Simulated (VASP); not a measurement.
# GW on CdSe: a test of the settings, part 3 of 3

Aim: test the GW correction to the gap of CdSe. The starting structure is a cell with measured lattice constants from the literature and the atomic positions of a computed structure of the Materials Project. Cell and atoms stay as given.

VASP 6.6.1.

Results so far: G0W0 (response cutoff 100 eV, 3×3×3 mesh) 1.15 eV; G0W0 (response cutoff 160 eV, 3×3×3 mesh) 1.13 eV; G0W0 (response cutoff 240 eV, 3×3×3 mesh) 1.17 eV; GW0 with iterated eigenvalues (response cutoff 160 eV, 3×3×3 mesh) 1.32 eV; G0W0 (response cutoff 100 eV, 4×4×4 mesh) 1.17 eV.

### 7. G0W0 (response cutoff 100 eV, 3×3×3 mesh, 7 empty bands)

Level of this step: G0W0 on LDA; plane waves and PAW (Cd_GW, Se_GW) (VASP).

It reads the orbitals and their derivatives (WAVECAR and WAVEDER) of a run with the empty bands, which follows a ground-state run; neither is shown.

INCAR reads:

```
SYSTEM = CdSe
PREC = Accurate
ENCUT = 300
ISMEAR = 0
SIGMA = 0.01
LREAL = .FALSE.
GGA = CA
NBANDS = 16
ALGO = EVGW0
NELMGW = 1
ENCUTGW = 100
NOMEGA = 40
PRECFOCK = Fast
NBANDSGW = 16
LWAVE = .FALSE.
LCHARG = .FALSE.
```

POSCAR reads:

```
CdSe
1.0
    0.0000000000      3.0250000000      3.0250000000
    3.0250000000      0.0000000000      3.0250000000
    3.0250000000      3.0250000000      0.0000000000
Cd Se
1 1
Direct
    0.0000000000      0.0000000000      0.0000000000
    0.2500000000      0.2500000000      0.2500000000
```

KPOINTS reads:

```
Automatic mesh
0
Gamma
3 3 3
0 0 0
```

The projector-augmented-wave data sets are Cd_GW and Se_GW (LDA family, release 64).

On the command line:

```bash
> mpirun -np 4 vasp_std
```

What it wrote:

```text
[banner, memory and clock lines left out]
running    4 mpi-ranks, on    1 nodes
[...]
[... a notice as in an earlier step ...]

 LDA part: xc-table for (Slater(with rela. corr.)+CA(PZ))
 , standard interpolation
 found WAVECAR, reading the header
 POSCAR, INCAR and KPOINTS ok, starting setup
[...]
reading WAVECAR
 the WAVECAR file was read successfully
 initial charge from wavefunction
 available memory per node:    122.27 GB, setting MAXMEM to    125201

 The Fermi energy was updated, please check that it is located mid-gap
 values below the HOMO (VB) or above the LUMO (CB) will cause erroneous energies
 E-fermi :   2.3680

 calculate exact exchange contribution
 the WAVEDER file was read successfully
 [... a notice as in an earlier step ...]

energies w=
    0.000    0.000    0.402    0.000    0.801    0.000    1.195    0.000
    1.583    0.000    1.963    0.000    2.335    0.000    2.698    0.000
    3.054    0.000    3.402    0.000    3.744    0.000    4.081    0.000
[...]
min. memory requirement per mpi rank     64.7 MB, per node    258.7 MB

 allocating  10 responsefunctions rank=   140
 shmem allocating  40 responsefunctions rank=   140
 response function shared by NCSHMEM nodes    1
 Doing           10  frequencies on each core in blocks of           40
NQ=   1    0.0000    0.0000    0.0000,
|.........|.........|.........|.........|.........|.........|.........|.........
 performed          5000 updates of chi_q(r,r)
 total number of BLAS operations          0.82 Gflops
NQ=   2    0.3333    0.0000    0.0000,
|.........|.........|.........|.........|.........|.........|.........|.........
 performed         17000 updates of chi_q(r,r)
 total number of BLAS operations          2.66 Gflops
NQ=   3    0.3333    0.3333    0.0000,
|.........|.........|.........|.........|.........|.........|.........|.........
 performed         29000 updates of chi_q(r,r)
 total number of BLAS operations          4.34 Gflops
NQ=   4   -0.3333    0.3333    0.0000,
|.........|.........|.........|.........|.........|.........|.........|.........
 performed         45000 updates of chi_q(r,r)
 total number of BLAS operations          6.27 Gflops
 resolving degeneracies of screened two electron integrals

 calculate QP shifts <psi_nk| G(iteration)W_0 |psi_nk>: iteration 1
 entering main loop
```

Elapsed: 4.6 s, on 4 MPI ranks of Intel Xeon Platinum 8259CL at 2.50GHz (Skylake/Cascade Lake), shared host; peak memory 0.5 GiB; 13 s of CPU time.

From OUTCAR (step 7):

```text
 QP shifts <psi_nk| G(iteration)W_0 |psi_nk>: iteration 1
 for sc-GW calculations column KS-energies equals QP-energies in previous step
 and V_xc(KS)=  KS-energies - (<T + V_ion + V_H > + <T+V_H+V_ion>^1  + <V_x>^1)
 k-point   1 :       0.0000    0.0000    0.0000
  band No.  KS-energies  QP-energies   sigma(KS)   V_xc(KS)     V^pw_x(r,r')   Z            occupation Imag(sigma)
    ...
      6      -5.4886      -6.7588     -17.3475     -15.5271     -23.1102       0.6978       2.0000       0.2833
      7       2.2105       2.7538     -12.2048     -12.9222     -15.5025       0.7573       2.0000       0.1510
      8       2.2105       2.7538     -12.2048     -12.9222     -15.5025       0.7573       2.0000       0.1510
      9       2.2105       2.7538     -12.2048     -12.9222     -15.5025       0.7573       2.0000       0.1510
     10       2.5254       4.0611      -8.1916     -10.1727      -5.5886       0.7752       0.0000      -0.1183
     11       7.9247       9.7148      -7.4052      -9.6962      -4.6445       0.7813       0.0000      -0.1749
     12       7.9247       9.7148      -7.4052      -9.6962      -4.6445       0.7813       0.0000      -0.1749
     13       7.9247       9.7148      -7.4052      -9.6962      -4.6445       0.7813       0.0000      -0.1749
    ...

[... 1 part as in an earlier step ...]

[... 2 further parts left out ...]
[key lines of the parts left out:]
E-fermi :   2.3680
```

G0W0 (response cutoff 100 eV, 3×3×3 mesh, 7 empty bands): the quasiparticle gap on this mesh is 1.307 eV, +0.992 eV from the LDA gap on the same points, with 16 bands.

### 8. Comparison

| run | LDA gap on the mesh (eV) | GW gap (eV) | correction (eV) | bands |
| --- | --- | --- | --- | --- |
| G0W0 (response cutoff 100 eV, 3×3×3 mesh) | 0.315 | 1.152 | 0.838 | 128 |
| G0W0 (response cutoff 160 eV, 3×3×3 mesh) | 0.315 | 1.132 | 0.817 | 256 |
| G0W0 (response cutoff 240 eV, 3×3×3 mesh) | 0.315 | 1.17 | 0.855 | 468 |
| GW0 with iterated eigenvalues (response cutoff 160 eV, 3×3×3 mesh) | 0.315 | 1.317 | 1.002 | 256 |
| G0W0 (response cutoff 100 eV, 4×4×4 mesh) | 0.359 | 1.166 | 0.807 | 128 |
| G0W0 (response cutoff 100 eV, 3×3×3 mesh, 7 empty bands) | 0.315 | 1.307 | 0.992 | 16 |

### 9. Results

```
gap, G0W0 (response cutoff 100 eV, 3×3×3 mesh)                          : 1.152 eV
gap, G0W0 (response cutoff 160 eV, 3×3×3 mesh)                          : 1.132 eV
gap, G0W0 (response cutoff 240 eV, 3×3×3 mesh)                          : 1.170 eV
gap, GW0 with iterated eigenvalues (response cutoff 160 eV, 3×3×3 mesh) : 1.317 eV
gap, G0W0 (response cutoff 100 eV, 4×4×4 mesh)                          : 1.166 eV
gap, G0W0 (response cutoff 100 eV, 3×3×3 mesh, 7 empty bands)           : 1.307 eV
```

What this shows: The correction to the LDA gap of CdSe is +0.838 eV at a response cutoff of 100 eV, +0.817 eV at a response cutoff of 160 eV, +0.855 eV at a response cutoff of 240 eV. The number of bands rises with the cutoff. On a 4×4×4 mesh in place of 3×3×3 the correction is +0.807 eV against +0.838 eV. Iterating the eigenvalues in G raises the gap by +0.184 eV. With 7 empty bands alone, a slip made on purpose, the correction is +0.992 eV against +0.838 eV. Errors of the two band edges can cancel in a gap, so a value close to the better runs would prove nothing. VASP warns in its log that the frequency grid doesn't suit these quasiparticle energies and asks for more k-points, so these gaps are no firm results. From a response cutoff of 160 to 240 eV the correction still moves by +0.037 eV, so cutoff and bands aren't shown to be converged. The LDA gap along the bands, from another run on this structure, is 0.389 eV. On the 3×3×3 mesh it is 0.315 eV, lower, since the two runs differ in mesh, cutoff and data sets. On the 4×4×4 mesh it is 0.359 eV, lower, since the two runs differ in mesh, cutoff and data sets. Further runs on this material are not shown.

### Correction: the frequency grid was too coarse

The main run discussed here is from an earlier part, so its input isn't shown above.

The log of the run of G0W0 on LDA for CdSe with 128 bands and a gap of 1.152 eV holds a warning that should have been acted on:

```text
 -----------------------------------------------------------------------------
|                                                                             |
|           W    W    AA    RRRRR   N    N  II  N    N   GGGG   !!!           |
|           W    W   A  A   R    R  NN   N  II  NN   N  G    G  !!!           |
|           W    W  A    A  R    R  N N  N  II  N N  N  G       !!!           |
|           W WW W  AAAAAA  RRRRR   N  N N  II  N  N N  G  GGG   !            |
|           WW  WW  A    A  R   R   N   NN  II  N   NN  G    G                |
|           W    W  A    A  R    R  N    N  II  N    N   GGGG   !!!           |
|                                                                             |
|     Automatic setting of frequency mesh for GW failed. Frequency mesh       |
|     properly not suitable for determining QP energies. Consider             |
|     increasing number of kpoints.                                           |
|                                                                             |
 -----------------------------------------------------------------------------
```

With NOMEGA = 40 and the range left to VASP, the grid reaches 239 eV, and near 10 eV its points lie 0.64 eV apart. Its first step, 0.44 eV, is too large beside a starting gap of 0.31 eV. The warning suggests more k points, but the grid itself can be refined on the same mesh. Unless CSHIFT is set, fewer frequencies also mean a wider broadening of the response, and a wide broadening shifts the quasiparticle levels.

The rerun takes more frequencies, sets the end of the grid's dense part (OMEGAMAX), and fixes CSHIFT so that grid and broadening can be tested one at a time. After a fresh ground state and empty bands, the GW step runs with these changes:

```diff
-NOMEGA = 40
+NOMEGA = 384
+MAXMEM = 1400
+OMEGAMAX = 30
+CSHIFT = 0.2
```

MAXMEM only caps each rank's memory. Started by `mpirun -np 4 vasp_std`, it gives these band edges in OUTCAR:

```text
 k-point   1 :       0.0000    0.0000    0.0000
  band No.  KS-energies  QP-energies   sigma(KS)   V_xc(KS)     V^pw_x(r,r')   Z            occupation Imag(sigma)
    ...
      9       2.2105       1.9268     -13.3059     -12.9222     -15.5025       0.7393       2.0000       0.0437
     10       2.5254       3.0038      -9.5445     -10.1727      -5.5886       0.7615       0.0000      -0.0474
```

One finer run alone wouldn't show convergence, so it is part of a series:

| run | NOMEGA | OMEGAMAX (eV) | CSHIFT (eV) | spacing near 10 eV (eV) | grid warning | gap (eV) | wall time |
| --- | --- | --- | --- | --- | --- | --- | --- |
| first run | 40 | default | default | 0.64 | yes | 1.152 | 9.8 s |
| the same again | 40 | default | default | 0.64 | yes | 1.152 | 15 s |
| test | 192 | 30 | 0.4 | 0.12 | yes | 1.108 | 18 s |
| test | 192 | 30 | 0.2 | 0.12 | yes | 1.082 | 20 s |
| rerun | 384 | 30 | 0.2 | 0.12 | no | 1.077 | 24 s |
| test | 384 | 30 | 0.1 | 0.12 | no | 1.078 | 21 s |

Doubling the grid from 192 to 384 points moves the gap by 5 meV, and the warning is gone. By the logs the larger grid is no finer near 10 eV, so it doesn't test the spacing there. Halving the broadening from 0.4 to 0.2 eV moves it by 26 meV, and halving it again by 1 meV. Apart from that spacing, that leaves about 0.02 eV of doubt from the frequency integration. The first run was on 4 MPI ranks of Intel Xeon Platinum 8259CL at 2.50GHz (Skylake/Cascade Lake), shared host. The new runs used another build of VASP 6.6.1, on 4 MPI ranks of AMD EPYC (Zen 3) in a virtual machine, shared host.

Each of these GW runs was repeated in this way:

| run | first gap (eV) | rerun (eV) | change (eV) | NOMEGA | last doubling (eV) | wall time, on various hosts |
| --- | --- | --- | --- | --- | --- | --- |
| G0W0 on LDA, 16 bands, ENCUTGW 100 eV, 3×3×3 mesh (step 7) | 1.307 | 1.253 | -0.055 | 40 → 384 | +0.001 | 4.6 s (4 ranks) → 14 s (4 ranks) |
| G0W0 on LDA, 128 bands, ENCUTGW 100 eV, 3×3×3 mesh | 1.152 | 1.077 | -0.075 | 40 → 384 | -0.005 | 9.8 s (4 ranks) → 24 s (4 ranks) |
| G0W0 on LDA, 256 bands, ENCUTGW 160 eV, 3×3×3 mesh | 1.132 | 1.120 | -0.012 | 40 → 384 | +0.001 | 20 s (4 ranks) → 50 s (4 ranks) |
| evGW0 on LDA, 256 bands, ENCUTGW 160 eV, 3×3×3 mesh | 1.317 | 1.296 | -0.021 | 40 → 384 | +0.002 | 69 s (4 ranks) → 1.8 min (8 ranks) |
| G0W0 on LDA, 468 bands, ENCUTGW 240 eV, 3×3×3 mesh | 1.170 | 1.142 | -0.028 | 40 → 384 | +0.004 | 52 s (4 ranks) → 2.3 min (13 ranks) |
| G0W0 on LDA, 128 bands, ENCUTGW 100 eV, 4×4×4 mesh | 1.166 | 1.125 | -0.041 | 40 → 384 | -0.001 | 34 s (4 ranks) → 38 s (8 ranks) |

The coarse grids put every gap too high, by 0.01 to 0.08 eV. The reruns' values replace them. The error isn't the same in every run: differences between these gaps change by up to 0.06 eV, so comparisons between the runs should be read from the reruns too. Anything else that rests on VASP's first quasiparticle levels still carries the first grid's error. The reruns keep the bands, response cutoff and k mesh of the first, so they say nothing about convergence in those.

[Lines on the potential files, build, host, timing and source positions are cut from VASP's logs without a mark.]

[Logs are printed without paths, hosts, clocks, repeated set-up lines and the standing remarks that a program may print on its own settings, such as how far it seeks lower states.]

[Hosts, paths, dates, database ids (printed as entryN), source tags and the programs' standing remarks are cut or masked in the printed files.]
